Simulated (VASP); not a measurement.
# ZrC (Fm-3m) in VASP: notebook

The runs below take ZrC through relaxation of cell and atoms, with PBEsol, LDA, PBE, PBE+D3(BJ).

Program: VASP 6.6.1. These are calculated values, not measurements. Logs are shortened: lines on timing, memory, paths and dates and some standing lists are left out, and cuts for length are marked.

### Step 1. Starting point

The structure is cubic, space group Fm-3m (No. 225). Conventional cell: a = 4.700 Å, b = 4.700 Å, c = 4.700 Å, α = 90.00°, β = 90.00°, γ = 90.00°. Zr (site symmetry m-3m) is surrounded by 6 C at 2.35 Å. Around C (site symmetry m-3m) lie 6 Zr at 2.35 Å.

### Step 2. Relaxation of cell and atoms, PBEsol

INCAR reads:

```
PREC = Accurate ; ENCUT = 600
EDIFF = 1E-7 ; ISMEAR = 0
SIGMA = 0.1 ; LREAL = F
LASPH = T ; NELM = 80
ALGO = Normal ; ISIF = 3
LWAVE = F ; LCHARG = F
GGA = PS ; IBRION = 2
NSW = 90 ; EDIFFG = -0.005
```

KPOINTS reads:

```
Automatic mesh
0
Gamma
  16 16 16
```

POSCAR reads:

```
ZrC
1.0
    0.0000000000      2.3502110000      2.3502110000
    2.3502110000      0.0000000000      2.3502110000
    2.3502110000      2.3502110000      0.0000000000
Zr C
1 1
Direct
    0.5000000000      0.5000000000      0.5000000000
    0.0000000000      0.0000000000      0.0000000000
```

Potentials or basis: VASP PAW PBE potentials, release 64 (Zr_sv, C).

On the command line:

```console
> cat potpaw_PBE.64/Zr_sv/POTCAR potpaw_PBE.64/C/POTCAR > POTCAR
> mpirun -np 1 vasp_std > vasp.out
```

OUTCAR:

```text
PREC = Accurate
   ENCUT = 600
   EDIFF = 1E-7
   ISMEAR = 0
   LREAL = F
   LASPH = T
   NELM = 80
   ISIF = 3
   GGA = PS
   IBRION = 2
   NSW = 90
   EDIFFG = -0.005

 ion  position               nearest neighbor table
   1  0.500  0.500  0.500-   2 2.35   2 2.35   2 2.35   2 2.35   2 2.35   2 2.35
   2  0.000  0.000  0.000-   1 2.35   1 2.35   1 2.35   1 2.35   1 2.35   1 2.35

  LATTYP: Found a face centered cubic cell.
 ALAT       =     4.7004220000

  Lattice vectors:

 A1 = (   0.0000000000,   2.3502110000,   2.3502110000)
 A2 = (   2.3502110000,   0.0000000000,   2.3502110000)
 A3 = (   2.3502110000,   2.3502110000,   0.0000000000)

Analysis of symmetry for initial positions (statically):
=====================================================================
 Subroutine PRICEL returns:
 Original cell was already a primitive cell.

 Routine SETGRP: Setting up the symmetry group for a
 face centered cubic supercell.

 Subroutine GETGRP returns: Found 48 space group operations
 (whereof 48 operations were pure point group operations)
 out of a pool of 48 trial point group operations.

The static configuration has the point symmetry O_h .

Analysis of symmetry for dynamics (positions and initial velocities):
=====================================================================
 Subroutine PRICEL returns:
 Original cell was already a primitive cell.

 Routine SETGRP: Setting up the symmetry group for a
 face centered cubic supercell.

 Subroutine GETGRP returns: Found 48 space group operations
 (whereof 48 operations were pure point group operations)
 out of a pool of 48 trial point group operations.

The dynamic configuration has the point symmetry O_h .

 Subroutine INISYM returns: Found 48 space group operations
 (whereof 48 operations are pure point group operations),
 and found     1 'primitive' translations

----------------------------------------------------------------------------------------

                                     Primitive cell

  volume of cell :      25.9627

  direct lattice vectors                    reciprocal lattice vectors
     0.000000000  2.350211000  2.350211000    -0.212746855  0.212746855  0.212746855
     2.350211000  0.000000000  2.350211000     0.212746855 -0.212746855  0.212746855
     2.350211000  2.350211000  0.000000000     0.212746855  0.212746855 -0.212746855

  length of vectors
     3.323700271  3.323700271  3.323700271     0.368488363  0.368488363  0.368488363

  position of ions in fractional coordinates (direct lattice)
     0.500000000  0.500000000  0.500000000
     0.000000000  0.000000000  0.000000000

  ion indices of the primitive-cell ions
   primitive index   ion index
                 1           1
                 2           2

----------------------------------------------------------------------------------------

 KPOINTS: Automatic mesh

Automatic generation of k-mesh.
 Grid dimensions read from file:
 generate k-points for:   16   16   16

 Generating k-lattice:

  Cartesian coordinates                     Fractional coordinates (reciprocal lattice)
    -0.013296678  0.013296678  0.013296678     0.062500000  0.000000000  0.000000000
     0.013296678 -0.013296678  0.013296678     0.000000000  0.062500000  0.000000000
     0.013296678  0.013296678 -0.013296678     0.000000000  0.000000000  0.062500000

  Length of vectors
     0.023030523  0.023030523  0.023030523

  Shift w.r.t. Gamma in fractional coordinates (k-lattice)
     0.000000000  0.000000000  0.000000000

 Subroutine IBZKPT returns following result:
 ===========================================

 Found    145 irreducible k-points:

 Following reciprocal coordinates:
            Coordinates               Weight
  0.000000  0.000000  0.000000      1.000000
  0.062500  0.000000  0.000000      8.000000
  0.125000  0.000000  0.000000      8.000000
  0.187500  0.000000  0.000000      8.000000
  0.250000  0.000000  0.000000      8.000000
  0.312500  0.000000  0.000000      8.000000
[... 16 lines left out ...]
 -0.125000  0.062500  0.000000     24.000000
 -0.062500  0.062500  0.000000     12.000000
 [... further k-points ...]
   k-points           NKPTS =    145   k-points in BZ     NKDIM =    145   number of bands    NBANDS=     12
   number of dos      NEDOS =    301   number of ions     NIONS =      2
   total plane-waves  NPLWV =  21952
   dimension x,y,z NGX =    28 NGY =   28 NGZ =   28
   dimension x,y,z NGXF=    56 NGYF=   56 NGZF=   56
   ions per type =               1   1
   NGX,Y,Z   is equivalent  to a cutoff of  14.01, 14.01, 14.01 a.u.
   NGXF,Y,Z  is equivalent  to a cutoff of  28.01, 28.01, 28.01 a.u.
 SYSTEM =  unknown system
   PREC   = accura    normal or accurate (medium, high low for compatibility)
   ISTART =      0    job   : 0-new  1-cont  2-samecut
   ICHARG =      2    charge: 1-file 2-atom 10-const
   ISPIN  =      1    spin polarized calculation?
   LNONCOLLINEAR =      F non collinear calculations
   LSORBIT =      F    spin-orbit coupling
   LASPH  =      T    aspherical Exc in radial PAW
   ENCUT  =  600.0 eV  44.10 Ry    6.64 a.u.   6.64  6.64  6.64*2*pi/ulx,y,z
   NELM   =     80;   NELMIN=  2; NELMDL= -5     # of ELM steps
   EDIFF  = 0.1E-06   stopping-criterion for ELM
   LREAL  =      F    real-space projection
   EDIFFG = -.5E-02   stopping-criterion for IOM
   NSW    =     90    number of steps for IOM
   IBRION =      2    ionic relax: 0-MD 1-quasi-New 2-CG
   NFREE  =      1    steps in history (QN), initial steepest desc. (CG)
   ISIF   =      3    stress and relaxation
   ISYM   =      2    0-nonsym 1-usesym 2-fastsym
   POTIM  = 0.5000    time-step for ionic-motion
   TEBEG  =    0.0;   TEEND  =   0.0 temperature during run
   PSTRESS=    0.0 pullay stress
   NELECT =      16.0000    total number of electrons
   NUPDOWN=      -1.0000    fix difference up-down
   EMIN   =  10.00;   EMAX   =-10.00  energy-range for DOS
   EFERMI =   0.00;   METHOD = LEGACY
   ISMEAR =     0;   SIGMA  =   0.10  broadening in eV -4-tet -1-fermi 0-gaus
   EFERMI_NEDOS =   21; number of points for ismear=-14 and -15
   IALGO  =     38    algorithm
   IMIX   =      4    mixing-type and parameters
     AMIX     =   0.40;   BMIX     =  1.00
     AMIX_MAG =   1.60;   BMIX_MAG =  1.00
  volume/ion in A,a.u.               =      12.98        87.60
  Fermi-wavevector in a.u.,A,eV,Ry     =   1.393150  2.632672 26.407109  1.940868
  Thomas-Fermi vector in A             =   2.516824
   LORBIT       =      0    0 simple, 1 ext, 2 COOP (PROOUT), +10 PAW based schemes
   GGA     = PS    functional components
   LHFCALC =     F    Hartree Fock is set to
   AEXX    =    0.0000 exact exchange contribution
   IVDW    =     0    specifies the selected vdW correction
   LEPSILON=     F    determine dielectric tensor
   LRPA    =     F    only Hartree local field effects (RPA)
 conjugate gradient relaxation of ions
 non-spin polarized calculation
 Gauss-broadening in eV      SIGMA  =   0.10
  energy-cutoff  :      600.00
  volume of cell :       25.96
 maximum number of plane-waves:       893
   NGX = 13   NGY = 13   NGZ = 13

--------------------------------------- Ionic step        1  -------------------------------------------

 number of electron      16.0000000 magnetization

 Free energy of the ion-electron system (eV)
  ---------------------------------------------------
  ext. energy  EPLUGINS =         0.00000000
  ---------------------------------------------------
  free energy    TOTEN  =       -20.56822773 eV

  energy without entropy =      -20.56636145  energy(sigma->0) =      -20.56729459

------------------------ aborting loop because EDIFF is reached ----------------------------------------

  FORCE on cell =-STRESS in cart. coord.  units (eV):
  Direction    XX          YY          ZZ          XY          YZ          ZX
  --------------------------------------------------------------------------------------
  -------------------------------------------------------------------------------------
  Total       -0.6968133     -0.6968133     -0.6968133     -0.0000000      0.0000000      0.0000000
  in kB      -43.0007912    -43.0007912    -43.0007912     -0.0000000      0.0000000      0.0000000
  external PRESSURE =     -43.0007912 kB  Pullay stress =       0.0000000 kB
[... 21 lines left out ...]
  energy  without entropy=      -20.5663614490  energy(sigma->0) =      -20.56729459

--------------------------------------- Ionic step        2  -------------------------------------------

 number of electron      16.0000000 magnetization

 E-fermi :  10.0740     XC(G=0): -12.5323

 val. band max:       10.0525276186   @ k =   0.3750   0.3125   0.0000
 cond. band min:      10.1444179525   @ k =   0.4375   0.4375   0.0000
 fundamental gap:      0.0918903338
 Fermi energy:        10.0740428853

 k-point     1 :       0.0000    0.0000    0.0000
  band No.  band energies     occupation
      1     -37.6935      2.00000
      2     -15.3968      2.00000
      3     -15.3968      2.00000
      4     -15.3968      2.00000
      5      -1.3683      2.00000
      6      11.0516      0.00000
      7      11.0516      0.00000
      8      11.0516      0.00000
      9      11.1589      0.00000
     10      11.1589      0.00000
     11      11.1589      0.00000
     12      13.0407      0.00000
[... 378 lines left out ...]
  energy  without entropy=      -20.5538563598  energy(sigma->0) =      -20.55464112

--------------------------------------- Ionic step        3  -------------------------------------------

 number of electron      16.0000000 magnetization

 Free energy of the ion-electron system (eV)
  ---------------------------------------------------
  ext. energy  EPLUGINS =         0.00000000
  ---------------------------------------------------
  free energy    TOTEN  =       -20.57488548 eV

  energy without entropy =      -20.57313157  energy(sigma->0) =      -20.57400852

 E-fermi :   9.6934     XC(G=0): -12.3727

 val. band max:        9.6675099611   @ k =   0.3750   0.3125   0.0000
 cond. band min:       9.7325919141   @ k =   0.4375   0.4375   0.0000
 fundamental gap:      0.0650819530
 Fermi energy:         9.6934263393

 k-point     1 :       0.0000    0.0000    0.0000
  band No.  band energies     occupation
      1     -38.1921      2.00000
      2     -15.9206      2.00000
      3     -15.9206      2.00000
      4     -15.9206      2.00000
      5      -1.6378      2.00000
      6      10.6656      0.00000
      7      10.6656      0.00000
      8      10.6656      0.00000
      9      10.7729      0.00000
     10      10.7729      0.00000
     11      10.7729      0.00000
     12      12.5699      0.00000
[... 374 lines left out ...]
  FREE ENERGIE OF THE ION-ELECTRON SYSTEM (eV)
  ---------------------------------------------------
  free  energy   TOTEN  =       -20.5748854783 eV

  energy  without entropy=      -20.5731315698  energy(sigma->0) =      -20.57400852

 reached required accuracy - stopping structural energy minimisation
```

Wall time 80 s (1 thread of Intel Xeon Platinum 8559C (Emerald Rapids), shared host); peak memory 0.21 GiB.

What came out:

- Free energy: -20.5749 eV
- Relaxed volume: 12.74 Å³/atom
- Relaxed cell: a = 3.303 Å, b = 3.303 Å, c = 3.303 Å, α = 60.00°, β = 60.00°, γ = 60.00°
- Space group after relaxing (to 0.05 Å): Fm-3m (No. 225)
- Energy gained by relaxing: 3.3 meV/atom
- Ionic steps: 3
- Pressure after relaxing: 0.0 GPa
- Band gap on the k mesh: none (metal or under the smearing width)

The path:
| step | energy change (eV) | largest force (eV/Å) | pressure (GPa) | volume (Å³) |
| --- | --- | --- | --- | --- |
| 1 | 0.0000 | 0.0000 | -4.30 | 25.96 |
| 2 | 0.0128 | 0.0000 | 8.01 | 24.68 |
| 3 | -0.0067 | 0.0000 | -0.04 | 25.48 |

Final structure:
```xyz
2
Lattice="0.0000 2.3355 2.3355 2.3355 0.0000 2.3355 2.3355 2.3355 0.0000" Properties=species:S:1:pos:R:3 pbc="T T T"
Zr    2.3355    2.3355    2.3355
C     0.0000    0.0000    0.0000
```

Caveat: the PAW data sets were made with another functional, which shifts forces and pressure a little.

### Step 3. Relaxation of cell and atoms, LDA

INCAR: that of step 2 with these lines changed.

```diff
@@ -6,3 +6,3 @@
 LWAVE = F ; LCHARG = F
-GGA = PS ; IBRION = 2
+GGA = CA ; IBRION = 2
 NSW = 90 ; EDIFFG = -0.005
```

KPOINTS is that of step 2.

POSCAR is that of step 2.

Potentials or basis: VASP PAW LDA potentials, release 64 (Zr_sv, C).

On the command line:

```console
> cat potpaw_LDA.64/Zr_sv/POTCAR potpaw_LDA.64/C/POTCAR > POTCAR
> mpirun -np 1 vasp_std > vasp.out
```

OUTCAR:

```text
PREC = Accurate
   ENCUT = 600
   EDIFF = 1E-7
   ISMEAR = 0
   LREAL = F
   LASPH = T
   NELM = 80
   ISIF = 3
   GGA = CA
   IBRION = 2
   NSW = 90
   EDIFFG = -0.005

 ion  position               nearest neighbor table
   1  0.500  0.500  0.500-   2 2.35   2 2.35   2 2.35   2 2.35   2 2.35   2 2.35
   2  0.000  0.000  0.000-   1 2.35   1 2.35   1 2.35   1 2.35   1 2.35   1 2.35

  LATTYP: Found a face centered cubic cell.
 ALAT       =     4.7004220000

  Lattice vectors:

 A1 = (   0.0000000000,   2.3502110000,   2.3502110000)
 A2 = (   2.3502110000,   0.0000000000,   2.3502110000)
 A3 = (   2.3502110000,   2.3502110000,   0.0000000000)

Analysis of symmetry for initial positions (statically):
=====================================================================
 Subroutine PRICEL returns:
 Original cell was already a primitive cell.

 Routine SETGRP: Setting up the symmetry group for a
 face centered cubic supercell.

 Subroutine GETGRP returns: Found 48 space group operations
 (whereof 48 operations were pure point group operations)
 out of a pool of 48 trial point group operations.

The static configuration has the point symmetry O_h .

Analysis of symmetry for dynamics (positions and initial velocities):
=====================================================================
 Subroutine PRICEL returns:
 Original cell was already a primitive cell.

 Routine SETGRP: Setting up the symmetry group for a
 face centered cubic supercell.

 Subroutine GETGRP returns: Found 48 space group operations
 (whereof 48 operations were pure point group operations)
 out of a pool of 48 trial point group operations.

The dynamic configuration has the point symmetry O_h .

 Subroutine INISYM returns: Found 48 space group operations
 (whereof 48 operations are pure point group operations),
 and found     1 'primitive' translations

[... 126 lines left out ...]
 non-spin polarized calculation
 Gauss-broadening in eV      SIGMA  =   0.10
  energy-cutoff  :      600.00
  volume of cell :       25.96
 maximum number of plane-waves:       893
   NGX = 13   NGY = 13   NGZ = 13

--------------------------------------- Ionic step        1  -------------------------------------------

 number of electron      16.0000000 magnetization

 Free energy of the ion-electron system (eV)
  ---------------------------------------------------
  ext. energy  EPLUGINS =         0.00000000
  ---------------------------------------------------
  free energy    TOTEN  =       -21.25660951 eV

  energy without entropy =      -21.25478835  energy(sigma->0) =      -21.25569893

------------------------ aborting loop because EDIFF is reached ----------------------------------------

  FORCE on cell =-STRESS in cart. coord.  units (eV):
  Direction    XX          YY          ZZ          XY          YZ          ZX
  --------------------------------------------------------------------------------------
  -------------------------------------------------------------------------------------
  Total       -1.3248759     -1.3248759     -1.3248759      0.0000000      0.0000000      0.0000000
  in kB      -81.7589316    -81.7589316    -81.7589316      0.0000000      0.0000000      0.0000000
  external PRESSURE =     -81.7589316 kB  Pullay stress =       0.0000000 kB
[... 23 lines left out ...]
--------------------------------------- Ionic step        2  -------------------------------------------

 number of electron      16.0000000 magnetization

 E-fermi :  10.6181     XC(G=0): -12.8390

 val. band max:       10.6018105651   @ k =   0.3750   0.3125   0.0000
 cond. band min:      10.7334863917   @ k =   0.2500   0.1875   0.0000
 fundamental gap:      0.1316758266
 Fermi energy:        10.6181153276

 k-point     1 :       0.0000    0.0000    0.0000
  band No.  band energies     occupation
      1     -36.8307      2.00000
      2     -14.6053      2.00000
      3     -14.6053      2.00000
      4     -14.6053      2.00000
      5      -0.8521      2.00000
      6      11.5840      0.00000
      7      11.5840      0.00000
      8      11.5840      0.00000
      9      11.6804      0.00000
     10      11.6804      0.00000
     11      11.6804      0.00000
     12      13.7008      0.00000
[... 416 lines left out ...]
--------------------------------------- Ionic step        4  -------------------------------------------

 number of electron      16.0000000 magnetization

 Free energy of the ion-electron system (eV)
  ---------------------------------------------------
  ext. energy  EPLUGINS =         0.00000000
  ---------------------------------------------------
  free energy    TOTEN  =       -21.28055650 eV

  energy without entropy =      -21.27894033  energy(sigma->0) =      -21.27974841

 E-fermi :   9.8512     XC(G=0): -12.5331

 val. band max:        9.8293737385   @ k =   0.3750   0.3125   0.0000
 cond. band min:       9.9129611122   @ k =   0.4375   0.4375   0.0000
 fundamental gap:      0.0835873737
 Fermi energy:         9.8511737520

 k-point     1 :       0.0000    0.0000    0.0000
  band No.  band energies     occupation
      1     -37.8035      2.00000
      2     -15.6369      2.00000
      3     -15.6369      2.00000
      4     -15.6369      2.00000
      5      -1.4081      2.00000
      6      10.8165      0.00000
      7      10.8165      0.00000
      8      10.8165      0.00000
      9      10.9139      0.00000
     10      10.9139      0.00000
     11      10.9139      0.00000
     12      12.7667      0.00000
[... 374 lines left out ...]
  FREE ENERGIE OF THE ION-ELECTRON SYSTEM (eV)
  ---------------------------------------------------
  free  energy   TOTEN  =       -21.2805564950 eV

  energy  without entropy=      -21.2789403305  energy(sigma->0) =      -21.27974841

 reached required accuracy - stopping structural energy minimisation
```

Wall time 93 s (1 thread of Intel Xeon Platinum 8559C (Emerald Rapids), shared host); peak memory 0.2 GiB.

Results:

* Free energy: -21.2806 eV
* Relaxed volume: 12.53 Å³/atom
* Relaxed cell: a = 3.284 Å, b = 3.284 Å, c = 3.284 Å, α = 60.00°, β = 60.00°, γ = 60.00°
* Space group after relaxing (to 0.05 Å): Fm-3m (No. 225)
* Energy gained by relaxing: 12.0 meV/atom
* Ionic steps: 4
* Pressure after relaxing: 0.0 GPa
* Band gap on the k mesh: none (metal or under the smearing width)

The path:
```csv
step,energy change (eV),largest force (eV/Å),pressure (GPa),volume (Å³)
1,0.0000,0.0000,-8.18,25.96
2,0.0526,0.0000,17.21,23.55
3,-0.0239,0.0000,-0.16,25.07
4,-0.0239,0.0000,0.00,25.05
```

Final structure:
```cif
data_structure
_symmetry_space_group_name_H-M 'P 1'
_symmetry_Int_Tables_number 1
_cell_length_a 3.2843
_cell_length_b 3.2843
_cell_length_c 3.2843
_cell_angle_alpha 60.000
_cell_angle_beta 60.000
_cell_angle_gamma 60.000
_cell_volume 25.05
loop_
_atom_site_label
_atom_site_type_symbol
_atom_site_fract_x
_atom_site_fract_y
_atom_site_fract_z
_atom_site_occupancy
Zr1 Zr 0.50000 0.50000 0.50000 1
C1 C 0.00000 0.00000 0.00000 1
```

LDA usually gives volumes a few per cent too small. Zero-point motion and thermal expansion aren't in these numbers.

(Continued in part 2 of 2.)

The «fundamental gap» in VASP's log is the distance between the sampled levels on either side of the Fermi energy, which even a metal has on a finite mesh.
